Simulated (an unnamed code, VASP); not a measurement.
**GeF2 in two plane-wave programs**

Wanted: the spread between two codes on one cell, functional and k mesh. The cell is generated by rule, not measured, and may not be a known phase. The cell is taken from a series of VASP runs on this material, whose earlier steps may have relaxed, scaled or displaced it; both programs get it as it stands. Valence electrons are named where the data sets of a main pair hold unlike numbers.

Main program and level: unnamed code; plane waves, with VASP 6.6.1 beside it; HSE06.

The structure was built from a prototype and need not be the compound's stable phase.

### 1. Starting point

Symmetry: Fm-3m, No. 225, cubic system. The conventional cell has a = 4.948 Å, b = 4.948 Å, c = 4.948 Å, α = 90.00°, β = 90.00°, γ = 90.00°. Nearest to Ge lie 8 F at 2.14 Å. Nearest to F lie 4 Ge at 2.14 Å. Farther neighbours and most contacts between anions are not listed.

Coordinates:

```cif
data_structure
_symmetry_space_group_name_H-M 'P 1'
_symmetry_Int_Tables_number 1
_cell_length_a 3.4985
_cell_length_b 3.4985
_cell_length_c 3.4985
_cell_angle_alpha 60.000
_cell_angle_beta 60.000
_cell_angle_gamma 60.000
_cell_volume 30.28
loop_
_atom_site_label
_atom_site_type_symbol
_atom_site_fract_x
_atom_site_fract_y
_atom_site_fract_z
_atom_site_occupancy
Ge1 Ge 0.00000 0.00000 0.00000 1
F2 F 0.25000 0.25000 0.25000 1
F3 F 0.75000 0.75000 0.75000 1
```

### 2. The unnamed code: band structure, HSE06

The unnamed code runs on its default PAW (the set named soft_2) files.

The same path points are solved in both programs, so levels can be compared one by one.

input.yaml reads:

```yaml
crystal:
  lattice:
    - [0.0, 2.47383, 2.47383]
    - [2.47383, 0.0, 2.47383]
    - [2.47383, 2.47383, 0.0]
  atoms:
    - { symbol: Ge, position: [0.0, 0.0, 0.0] }
    - { symbol: F, position: [0.25, 0.25, 0.25] }
    - { symbol: F, position: [0.75, 0.75, 0.75] }
hamiltonian:
  xc: { exchange: pbe, correlation: pbe, exx: { coeff: 0.25, omega: 0.2 } }
  pseudopotentials: { kind: paw }
kpoints:
  mp_grid: { grid: [6, 6, 6] }
  band_path:
    path:
      - [0.0, 0.0, 0.0]
      - [0.35714, 0.0, 0.35714]
      - [0.5, 0.0, 0.5]
      - [0.5, 0.21429, 0.71429]
      - [0.5, 0.25, 0.75]
      - [0.41071, 0.33929, 0.75]
      - [0.16071, 0.16071, 0.32143]
      - [0.21429, 0.21429, 0.21429]
      - [0.55357, 0.39286, 0.55357]
      - [0.58929, 0.25, 0.66071]
      - [0.5, 0.28571, 0.71429]
      - [0.5, 0.5, 0.5]
      - [0.375, 0.375, 0.75]
      - [0.5, 0.0, 0.5]
    npoints: 1
scf:
  occupations: { method: gaussian, width: 0.02 }
  n_extra_bands: 7
output:
  forces: true
  stress: true
  eigenvalues: true
  write_density: true
  write_potential: true
  elf: true
  volumetric_format: npy
```

On the command line:

```sh
$ dft run input.yaml --threads 4 --pin off --max-ram 9216MiB --backend cpu --events-out ev --progress --plain --runs-dir out
```

Numbers of over 12 decimals in the logs are rounded to 6 here.

Output:

```text
Warning: output.stress: scf.convergence.dr2_threshold = 1e-7 eV (the SCF's general default) is looser than the 3e-10 eV advised for a printed stress (1e-10 eV for each atom of the cell: 3). What an SCF threshold leaves in a stress goes as its square root, and in the free energy as the threshold itself, and one threshold admits the most on a small cell: [figures from the program's tests cut] Set scf.convergence.dr2_threshold to 3e-10 eV or tighter. The threshold is an SCF's pass mark: one that does not reach it within its budget of iterations ends unconverged, or closes short of it on a stop that the run arms, and scf.convergence.dr2_threshold's page says what that costs each kind of run
Warning: output.stress: scf.exx.energy_threshold = 1e-6 eV is looser than the 3e-8 eV advised for a stress under a hybrid functional (1e-8 eV for each atom of the cell: 3). Every SCF of the exchange loop can meet its threshold on dr2 while the loop round them stops early: no threshold on dr2 bounds what that leaves in the stress. Set scf.exx.energy_threshold to 3e-8 eV or tighter. The threshold is the loop's pass mark: a loop that does not reach it within its budget of cycles ends unconverged, and scf.exx.energy_threshold's page has the law
scf.n_extra_bands = 7 over 14 filled bands (N_el = 28.0): the run solves 21 bands
Engine: dft, aarch64-unknown-linux-gnu
Pseudopotentials: kind: paw
Pseudopotential: Ge, paw, valence charge 14, recommended cutoff 420 eV (normal), Ge.paw
Pseudopotential: F, paw, valence charge 7, recommended cutoff 420 eV (normal), F.paw
Functional definition: unnamed
  parameter a_1 = 0.25
  parameter omega_1 = 0.2/angstrom
  exchange = pbe_x + (-a_1)*pbe_x_sr(omega_1) + a_1*exact_x_sr(omega_1)
  correlation = pbe_c
Crystal: 3 atoms, lattice volume = 30.279 Å³
Basis set: ecut = 420 eV, 609 PW (Γ), exchange–correlation on 48×48×48 points (8 copies of the dense FFT grid, shifted against one another)
Bands: 21, of which v1, the nominal top of the filled ones, is band 14 counted from 1 (13 counted from 0)
Symmetry: 48 space group operations
Space group: Fm-3m (ITA 225), of the structure as read, at distance tolerance 3.1e-5 Å
k-points: 16 of 216
Non-local potential: Ge, projectors of the file, l = 0: 2, l = 1: 2, l = 2: 3, l = 3: 1
Non-local potential: F, projectors of the file, l = 0: 2, l = 1: 2, l = 2: 1
PAW form: soft (Blöchl's): semilocal exchange-correlation on the pseudo side does not see the compensation charge
PAW frozen core: Ge, regenerated for the run's functional, and the local potential with it (the file was generated under x = pbe(κ = 0.804, μ = 0.219515), c = pbe(β = 0.066725))
PAW frozen core: F, regenerated for the run's functional, and the local potential with it (the file was generated under x = pbe(κ = 0.804, μ = 0.219515), c = pbe(β = 0.066725))
PAW one-centre angular grid: Ge, 590 points (default); XC on 64 Gauss nodes
PAW one-centre angular grid: F, 110 points (default); XC on 64 Gauss nodes
Initial density: superposition of atomic densities (neutral atoms: chi_scale 0, normalization atom), corrected by the library's trained network
Initial wavefunctions: pseudopotential atomic-orbital guess
Functional: x = pbe(κ = 0.804, μ = 0.219515), c = pbe(β = 0.066725), warm-up for x = pbe(κ = 0.804, μ = 0.219515) + 0.25 (exact − pbe) at short range (hse, ω = 0.2 Å⁻¹), c = pbe(β = 0.066725)
SCF iter   1: F=—  HF=-5910.189169 eV  |F-HF|=—  |Δ(HF+E_count)|=         —  Δρ=3.50e-3  dr2=3.05e-3  ethr=1.77e-3  ⟨swp⟩=8.1  Hψ=1445  notcnv=0
preconditioner: auto → none  [insulator: Δε(μ)=3.286 eV  Ē_g=26.397 eV  σ=0.020 eV  W_gap=1.00  n_scr=14 (ndim 8)  ℏωp=35.7 eV  f_vac=0.082  D(μ)=0.00/eV (n_scr^D=0)]
SCF iter   2: F=-5910.189588 eV  HF=-5910.189568 eV  |F-HF|=2.02e-5  |Δ(HF+E_count)|=   4.00e-4  Δρ=2.29e-3  dr2=8.26e-4  ethr=1.09e-5  ⟨swp⟩=4.2  Hψ=927  notcnv=0  defer=3
SCF 1 stopped early in 2 iterations: F = -5910.189588 eV  dr2 = 8.26e-4
  greatest PAW one-centre occupation: 0.999 electrons in one spin orbital (limit 2), on the Ge atom at site 0 (counted from 0), in its partial waves of l = 2
Initial density: handed on by an earlier stage of this run
Initial wavefunctions: those handed on with the density
Functional: x = pbe(κ = 0.804, μ = 0.219515) + 0.25 (exact − pbe) at short range (hse, ω = 0.2 Å⁻¹), c = pbe(β = 0.066725)
Exchange kernel: α = 0.2500, screened, ω = 0.2000 Å⁻¹, Wigner–Seitz truncation, v(0) = 1128.1284 eV·Å³, q-mesh 6×6×6, nearest image of the exchange supercell L = 20.99 Å, pair-density grid 15×15×15, without the augmentation charges, whose exchange is taken in its separable form by FFT convolution over the k-point mesh (sized by the pseudopotential files, 20×20×20 at the most), smooth part of the exact exchange by density-matrix convolution
Frozen-core exchange: fock
SCF iter   1: F=—  HF=-5910.423465 eV  |F-HF|=—  |Δ(HF+E_count)|=         —  Δρ=1.39e-2  dr2=3.99e-2  ethr=2.95e-5  ⟨swp⟩=4.8  Hψ=1328  notcnv=0
preconditioner: auto → none  [insulator: Δε(μ)=4.460 eV  Ē_g=29.853 eV  σ=0.020 eV  W_gap=1.00  n_scr=14 (ndim 8)  ℏωp=35.7 eV  f_vac=0.082  D(μ)=0.00/eV (n_scr^D=0)]
SCF iter   2: F=—  HF=-5910.403147 eV  |F-HF|=—  |Δ(HF+E_count)|=   2.03e-2  Δρ=6.69e-3  dr2=4.88e-3  ethr=2.95e-5  ⟨swp⟩=3.6  Hψ=1011  notcnv=0
SCF iter   3: F=—  HF=-5910.411457 eV  |F-HF|=—  |Δ(HF+E_count)|=   8.31e-3  Δρ=2.84e-3  dr2=1.75e-3  ethr=1.34e-5  ⟨swp⟩=3.1  Hψ=717  notcnv=0
iter 4 solved again at ethr=3.21e-7 eV; its pass at ethr=5.91e-6 eV (dr2=8.98e-5 eV) is discarded
SCF iter   4: F=—  HF=-5910.410817 eV  |F-HF|=—  |Δ(HF+E_count)|=   6.40e-4  Δρ=9.17e-4  dr2=1.09e-4  ethr=3.21e-7  ⟨swp⟩=2.9  Hψ=1253  notcnv=0
SCF iter   5: F=—  HF=-5910.410938 eV  |F-HF|=—  |Δ(HF+E_count)|=   1.21e-4  Δρ=5.55e-4  dr2=6.76e-5  ethr=3.07e-7  ⟨swp⟩=3.2  Hψ=709  notcnv=0  defer=1
SCF iter   6: F=—  HF=-5910.410921 eV  |F-HF|=—  |Δ(HF+E_count)|=   1.75e-5  Δρ=2.11e-4  dr2=1.50e-5  ethr=2.24e-7  ⟨swp⟩=3.2  Hψ=697  notcnv=0
SCF iter   7: F=-5910.410917 eV  HF=-5910.410917 eV  |F-HF|=3.71e-7  |Δ(HF+E_count)|=   3.98e-6  Δρ=4.50e-5  dr2=5.22e-6  ethr=3.67e-8  ⟨swp⟩=3.0  Hψ=611  notcnv=0
SCF 2 stopped early in 7 iterations: F = -5910.410917 eV  dr2 = 5.22e-6
hybrid outer 1: dexx = +9.864e-3 eV, tail = 7.68e-5 eV
Exchange kernel: α = 0.2500, screened, ω = 0.2000 Å⁻¹, Wigner–Seitz truncation, v(0) = 1128.1284 eV·Å³, q-mesh 6×6×6, nearest image of the exchange supercell L = 20.99 Å, pair-density grid 15×15×15, without the augmentation charges, whose exchange is taken in its separable form by FFT convolution over the k-point mesh (sized by the pseudopotential files, 20×20×20 at the most), smooth part of the exact exchange by density-matrix convolution
Frozen-core exchange: fock
SCF iter   1: F=—  HF=-5910.410921 eV  |F-HF|=—  |Δ(HF+E_count)|=         —  Δρ=8.93e-5  dr2=2.29e-6  ethr=1.37e-6  ⟨swp⟩=2.9  Hψ=691  notcnv=0
preconditioner: auto → none  [insulator: Δε(μ)=4.446 eV  Ē_g=29.731 eV  σ=0.020 eV  W_gap=1.00  n_scr=14 (ndim 8)  ℏωp=35.7 eV  f_vac=0.084  D(μ)=0.00/eV (n_scr^D=0)]
SCF iter   2: F=—  HF=-5910.410922 eV  |F-HF|=—  |Δ(HF+E_count)|=   3.81e-7  Δρ=2.04e-5  dr2=8.07e-8  ethr=5.98e-9  ⟨swp⟩=4.0  Hψ=861  notcnv=0
SCF iter   3: F=—  HF=-5910.410922 eV  |F-HF|=—  |Δ(HF+E_count)|=   3.69e-7  Δρ=1.79e-5  dr2=5.28e-8  ethr=1.14e-10  ⟨swp⟩=4.1  Hψ=971  notcnv=0
SCF iter   4: F=-5910.410922 eV  HF=-5910.410922 eV  |F-HF|=3.00e-11  |Δ(HF+E_count)|=   7.65e-9  Δρ=3.87e-6  dr2=1.17e-9  ethr=1.14e-10  ⟨swp⟩=3.0  Hψ=728  notcnv=0
SCF 3 converged in 4 iterations: F = -5910.410922 eV  dr2 = 1.17e-9
  Residual-converged pass: ⟨swp⟩=2.8  Hψ=585  notcnv=0  max |occ|·‖R‖ = 2.2e-6 eV (tolerance 2.4e-6 eV)  dr2=1.18e-9  dr2_onsite=6.80e-10  max |Δocc| = 0.0e0
hybrid outer 2: dexx = +4.810e-7 eV, tail = 2.68e-8 eV, Δε = 3.23e-3 eV (about 1.01e-4 eV left of the loop's levels)
NSCF: frozen V_eff on 14 k-points
hybrid SCF converged: 2 outer / 11 inner (+2 warm-up), last move |dexx| = 4.81e-7 eV, tail = 2.68e-8 eV
Stability not checked: this state was not tested for a lower state beside it, because the functional holds exact exchange (a hybrid, or Hartree-Fock), whose exchange loop this test does not read (fock_operator; see scf.lower_state_search)
Free energy (F): -5910.410922 eV
Frozen-core exchange: fock
Harris-Foulkes:  -5910.410922 eV  (|F-HF|=3.00e-11)
Internal energy: -5910.410922 eV  (E = F + TS)
E sigma→0 (E₀):  -5910.410922 eV
Fermi energy:    12.235556 eV
--- Per-component energies (eV) ---
  E_band       = -194.899449
  E_kinetic    = 537.102585
  E_local      = -3045.272927  (includes V_loc(G=0)·N_el)
  E_nonlocal   = 556.341879
  E_hartree    = 1267.103450
  E_xc         = -191.439349
  E_vxc        = -217.910476  (∫ρ·V_xc dr)
  E_exx        = -108.667131  (= α·E_x^exact, valence–valence)
  E_paw        = -2350.765512  (= ΣΔE_a)
  E_vpaw       = -342.038071  (= ΣTr[D̂ρ^β])
  E_aug_tail   = 0.004544  (compensation charges beyond the density's cutoff)
  E_ewald      = -2574.393158
  E_core_change = -0.425302  (= ΣΔE_core)
  E_smearing   = -0.000000  (= −TS)
  E_closure    = -0.000001  (closes the sum)
  Σ components = -5910.410922   (vs F -5910.410922, Δ=9.09e-13)
--- Forces (eV/Å), atoms counted from 1 ---
  atom   1  Ge     0.00000000    -0.00000000    -0.00000000
  atom   2  F     -0.00000000     0.00000000    -0.00000000
  atom   3  F     -0.00000000    -0.00000000     0.00000000
  max |Σ_I F_I| component: 1.16e-17 eV/Å
--- Stress (GPa, compression-positive) ---
       56.321747       0.000000       0.000000
       -0.000000      56.321747      -0.000000
       -0.000000      -0.000000      56.321747
  P = ⅓ Tr σ = 56.3217 GPa (563.217 kbar)
--- Band table (eV; the first three rows and the last of 16) ---
  k-point 0: bands = [... 10 lower, 3.8062, 3.8062, 3.8062, 5.1549, 16.3452, 16.3452, 16.3452, 23.0091, ... 3 higher]
  k-point 1: bands = [... 10 lower, 2.4801, 3.6136, 3.6136, 7.1170, 15.8745, 16.8282, 16.8282, 24.5195, ... 3 higher]
  k-point 2: bands = [... 10 lower, 2.1540, 3.1801, 3.1801, 9.1570, 15.7524, 17.9038, 17.9038, 25.3367, ... 3 higher]
  k-point 15: bands = [... 10 lower, 3.3044, 4.5978, 4.7420, 9.9103, 16.1061, 18.4133, 18.9920, 19.9482, ... 3 higher]
```

Run time: 24 s. Hardware: 4 threads of Arm Neoverse V2, shared host; peak memory 1.1 GiB; 91 s of CPU time.

[end of part 1 of 2]

[Lines on the potential files, build, host, timing and source positions are cut from VASP's logs without a mark.]

[Logs are printed without paths, hosts, clocks, repeated set-up lines and the standing remarks that a program may print on its own settings, such as how far it seeks lower states.]

[Hosts, paths, dates, database ids (printed as entryN), source tags and the programs' standing remarks are cut or masked in the printed files.]

[VASP runs that did not converge can be left out without a line of their own.]
